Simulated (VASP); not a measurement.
# SnO2 (P4_2/mnm) in VASP: dielectric tensor with r2SCAN

Aim: the dielectric tensor of SnO2 with r2SCAN.

All numbers are computed with VASP 6.6.1; they aren't measurements. Logs are shortened: lines on timing, memory, paths and dates and some standing lists are left out, and cuts for length are marked.

### Step 1. The cell of the first run

It takes space group P4_2/mnm (No. 136, tetragonal). Conventional cell: a = 4.856 Å, b = 4.856 Å, c = 3.264 Å, α = 90.00°, β = 90.00°, γ = 90.00°. Within 2.8 Å of Sn (site symmetry mmm) lie 6 O at 2.10 to 2.11 Å. O (site symmetry m2m) has 3 Sn at 2.10 to 2.11 Å and 1 O at 2.64 Å within 2.8 Å.

### Step 2. Dielectric tensor, r2SCAN (strain +2.0%)

INCAR reads:

```
SYSTEM = SnO2
PREC = Accurate ; ENCUT = 520
EDIFF = 1E-8 ; ISMEAR = 0
SIGMA = 0.01 ; LREAL = .FALSE.
LASPH = .TRUE. ; NELM = 60
ALGO = Normal ; ISIF = 2
LWAVE = .FALSE. ; LCHARG = .FALSE.
METAGGA = R2SCAN ; LMIXTAU = .TRUE.
LCALCEPS = .TRUE. ; KPAR = 4
```

KPOINTS reads:

```
Automatic mesh
0
G
  4 4 6
  0 0 0
```

POSCAR reads:

```
SnO2
1.0
    4.8557851990      0.0000000000      0.0000000000
    0.0000000000      4.8557851990      0.0000000000
    0.0000000000      0.0000000000      3.2640818765
Sn O
2 4
Direct
    0.0000000000      0.0000000000      0.0000000000
    0.5000000000      0.5000000000      0.5000000000
    0.3074420666      0.3074420666      0.0000000000
    0.1925579334      0.8074420666      0.5000000000
    0.8074420666      0.1925579334      0.5000000000
    0.6925579334      0.6925579334      0.0000000000
```

Potentials or basis: VASP PAW PBE potentials, release 64 (Sn_d, O).

Launch:

```bash
$ cat potpaw_PBE.64/Sn_d/POTCAR potpaw_PBE.64/O/POTCAR > POTCAR
$ mpirun -np 4 vasp_std > vasp.out
```

OUTCAR:

```text
SYSTEM = SnO2
   PREC = Accurate
   ENCUT = 520
   EDIFF = 1E-8
   ISMEAR = 0
   LREAL = .FALSE.
   LASPH = .TRUE.
   NELM = 60
   ISIF = 2
   METAGGA = R2SCAN

 ion  position               nearest neighbor table
   1  0.000  0.000  0.000-   4 2.10   5 2.10   4 2.10   5 2.10   3 2.11   6 2.11
   2  0.500  0.500  0.500-   3 2.10   6 2.10   3 2.10   6 2.10   5 2.11   4 2.11
   3  0.307  0.307  0.000-   2 2.10   2 2.10   1 2.11
   4  0.193  0.807  0.500-   1 2.10   1 2.10   2 2.11
   5  0.807  0.193  0.500-   1 2.10   1 2.10   2 2.11
   6  0.693  0.693  0.000-   2 2.10   2 2.10   1 2.11

  LATTYP: Found a simple tetragonal cell.
 ALAT       =     4.8557851990
 C/A-ratio  =     0.6722047502

  Lattice vectors:

 A1 = (   4.8557851990,   0.0000000000,   0.0000000000)
 A2 = (   0.0000000000,   4.8557851990,   0.0000000000)
 A3 = (   0.0000000000,   0.0000000000,   3.2640818765)

Analysis of symmetry for initial positions (statically):
=====================================================================
 Subroutine PRICEL returns:
 Original cell was already a primitive cell.

 Routine SETGRP: Setting up the symmetry group for a
 simple tetragonal supercell.

 Subroutine GETGRP returns: Found 16 space group operations
 (whereof  8 operations were pure point group operations)
 out of a pool of 16 trial point group operations.

The static configuration has the point symmetry D_2h.
 The point group associated with its full space group is D_4h.

Analysis of symmetry for dynamics (positions and initial velocities):
=====================================================================
 Subroutine PRICEL returns:
 Original cell was already a primitive cell.

 Routine SETGRP: Setting up the symmetry group for a
 simple tetragonal supercell.

 Subroutine GETGRP returns: Found 16 space group operations
 (whereof  8 operations were pure point group operations)
 out of a pool of 16 trial point group operations.

The dynamic configuration has the point symmetry D_2h.
 The point group associated with its full space group is D_4h.

 Subroutine INISYM returns: Found 16 space group operations
 (whereof  8 operations are pure point group operations),
 and found     1 'primitive' translations

----------------------------------------------------------------------------------------

[... 159 lines left out ...]
      1     -16.7559      2.00000
      2     -16.0026      2.00000
      3     -15.7907      2.00000
      4     -15.7907      2.00000
      5     -15.7728      2.00000
      6     -15.7119      2.00000
[... 805 lines left out ...]
     30   10000.0000      0.00000
     31   10000.0000      0.00000

------------------------ aborting loop because EDIFF is reached ----------------------------------------

            Ionic dipole moment: p[ion]=(   -33.99050   -33.99050   -42.43306 ) |e| Angst

 Total electronic dipole moment: p[elc]=(    -4.85579    -4.85579     3.27897 ) |e| Angst

 MACROSCOPIC STATIC DIELECTRIC TENSOR (including local field effects)
 ------------------------------------------------------
           4.174233     0.000000     0.000000
           0.000000     4.174233     0.000000
           0.000000     0.000000     4.499726
 ------------------------------------------------------

 PIEZOELECTRIC TENSOR (including local field effects) (e Angst)
          XX          YY          ZZ          XY          YZ          ZX
  --------------------------------------------------------------------------------
  x     0.00000     0.00000     0.00000     0.00000     0.00000     0.00000
  y     0.00000     0.00000     0.00000     0.00000     0.00000     0.00000
  z     0.00000     0.00000     0.00000     0.00000     0.00000     0.00000

 PIEZOELECTRIC TENSOR (including local field effects) (C/m^2)
          XX          YY          ZZ          XY          YZ          ZX
  --------------------------------------------------------------------------------
  x     0.00000     0.00000     0.00000     0.00000     0.00000     0.00000
  y     0.00000     0.00000     0.00000     0.00000     0.00000     0.00000
  z     0.00000     0.00000     0.00000     0.00000     0.00000     0.00000

 BORN EFFECTIVE CHARGES (including local field effects) (in |e|, cummulative output)
 ---------------------------------------------------------------------------------
 ion    1
    1     4.11763     0.48327     0.00000
    2     0.48327     4.11763     0.00000
    3     0.00000     0.00000     4.49845
 ion    2
    1     4.11763    -0.48327     0.00000
    2    -0.48327     4.11763     0.00000
    3     0.00000     0.00000     4.49845
 ion    3
    1    -2.05882    -0.71294     0.00000
    2    -0.71294    -2.05882     0.00000
    3     0.00000     0.00000    -2.24922
 ion    4
    1    -2.05882     0.71294     0.00000
    2     0.71294    -2.05882     0.00000
    3     0.00000     0.00000    -2.24922
 ion    5
    1    -2.05882     0.71294     0.00000
    2     0.71294    -2.05882     0.00000
    3     0.00000     0.00000    -2.24922
 ion    6
    1    -2.05882    -0.71294     0.00000
    2    -0.71294    -2.05882     0.00000
    3     0.00000     0.00000    -2.24922

  FORCE on cell =-STRESS in cart. coord.  units (eV):
  Direction    XX          YY          ZZ          XY          YZ          ZX
  --------------------------------------------------------------------------------------
  -------------------------------------------------------------------------------------
  Total       -4.3959171     -4.3959171     -5.6422022      0.0000000      0.0000000      0.0000000
  in kB      -91.5124329    -91.5124329   -117.4570930      0.0000000      0.0000000      0.0000000
  external PRESSURE =    -100.1606529 kB  Pullay stress =       0.0000000 kB

 VOLUME and BASIS-vectors are now :
 -----------------------------------------------------------------------------
  energy-cutoff  :      520.00
  volume of cell :       76.96
      direct lattice vectors                 reciprocal lattice vectors
     4.855785199  0.000000000  0.000000000     0.205939917  0.000000000  0.000000000
     0.000000000  4.855785199  0.000000000     0.000000000  0.205939917  0.000000000
     0.000000000  0.000000000  3.264081877     0.000000000  0.000000000  0.306364864

 POSITION                                       TOTAL-FORCE (eV/Angst)
 -----------------------------------------------------------------------------------
      0.00000      0.00000      0.00000         0.000000     -0.000000      0.000000
      2.42789      2.42789      1.63204         0.000000     -0.000000      0.000000
      1.49287      1.49287      0.00000        -0.021127     -0.021127      0.000000
      0.93502      3.92077      1.63204         0.021127     -0.021127      0.000000
      3.92077      0.93502      1.63204        -0.021127      0.021127     -0.000000
      3.36291      3.36291      0.00000         0.021127      0.021127     -0.000000
 -----------------------------------------------------------------------------------
    total drift:                                0.000000      0.000000      0.000000

  FREE ENERGIE OF THE ION-ELECTRON SYSTEM (eV)
  ---------------------------------------------------
  free  energy   TOTEN  =       -84.5352058883 eV

  energy  without entropy=      -84.5352058883  energy(sigma->0) =      -84.53520589
```

OSZICAR:

```text
N       E                     dE             d eps       ncg     rms          rms(c)
DAV:   1     0.602652458781E+03    0.60265E+03   -0.26835E+04  1613   0.261E+03
DAV:   2    -0.113905281362E+01   -0.60379E+03   -0.58127E+03  1639   0.674E+02
[... 13 lines left out ...]
DMP:  11    -0.845352057526E+02   -0.12953E-06   -0.86032E-07   744   0.113E-06   0.197E-06
DMP:  12    -0.845352058163E+02   -0.63716E-07   -0.47222E-07   744   0.657E-07   0.101E-06
DMP:  13    -0.845352058517E+02   -0.35366E-07   -0.25742E-07   744   0.340E-07   0.584E-07
DMP:  14    -0.845352058712E+02   -0.19500E-07   -0.14186E-07   744   0.189E-07   0.320E-07
DMP:  15    -0.845352058820E+02   -0.10858E-07   -0.80737E-08   744   0.103E-07   0.190E-07
DMP:  16    -0.845352058883E+02   -0.62782E-08   -0.40368E-08   744   0.469E-08   0.104E-07
   1 F= -.84535206E+02 E0= -.84535206E+02  d E =-.194413E-25
```

It took 40 min on 4 MPI ranks of Oxide Virtual Turin-like, shared host; peak memory 0.44 GiB.

What came out:

| Quantity | Value |
| --- | --- |
| Band gap on the k mesh | 1.13 eV |
| Electronic dielectric tensor (diagonal) | 4.17, 4.17, 4.50 |
| Born charges (mean of the diagonal) | Sn +4.24; O -2.12 e |

Electronic dielectric tensor:
```
4.17 0.00 0.00
0.00 4.17 0.00
0.00 0.00 4.50
```

Born effective charge tensors (e):
atom 1, Sn
```
4.12 0.48 0.00
0.48 4.12 0.00
0.00 0.00 4.50
```
atom 2, Sn
```
 4.12 -0.48  0.00
-0.48  4.12  0.00
 0.00  0.00  4.50
```
atom 3, O
```
-2.06 -0.71  0.00
-0.71 -2.06  0.00
 0.00  0.00 -2.25
```
atom 4, O
```
-2.06  0.71  0.00
 0.71 -2.06  0.00
 0.00  0.00 -2.25
```
atom 5, O
```
-2.06  0.71  0.00
 0.71 -2.06  0.00
 0.00  0.00 -2.25
```
atom 6, O
```
-2.06 -0.71  0.00
-0.71 -2.06  0.00
 0.00  0.00 -2.25
```

Dipole moments of the cell (e·Å, modulo the quantum; the electronic one includes what the last applied field induces): ionic -33.990, -33.990, -42.433; electronic -4.856, -4.856, 3.279

Caveat: the cell differs from its parent crystal (strain +2.0%); the structure was generated, so it needn't be the stable form of SnO2; the PAW data sets were made with another functional, which shifts forces and pressure a little; spin-orbit coupling is left out, which moves the levels of the heavy elements.

Checking the settings:

There is a warning in the output of the VASP run above:

```
One or more components of EFIELD_PEAD are too large for comfort. In
all probability, you are too near to the onset of Zener tunneling.
Possible SOLUTIONS:
) Choose a smaller electric field.
) Use a less dense grid of k-points.
```

The finite field is too strong for this gap and k mesh. Near the onset of Zener tunnelling the polarised state is no longer stable, and the response needn't be linear. A weaker field also needs a tight EDIFF, as the signal shrinks with it.

So the calculation was run again with this line in the INCAR, all else as before:

```
EFIELD_PEAD = 0.002 0.002 0.002
```

The warning no longer appears.

|  | first run | second run |
| --- | --- | --- |
| electronic dielectric constant, mean of the diagonal | 4.28 | 4.24 |
| largest Born charge in size, mean of the diagonal (e) | 4.24 | 4.25 |

Here the values hardly move, which could only be known by checking.

Both runs used VASP 6.6.1, the later one in a build with local bug fixes. The second took 19 min on one core of an Intel Xeon 6975P-C, on a shared host.
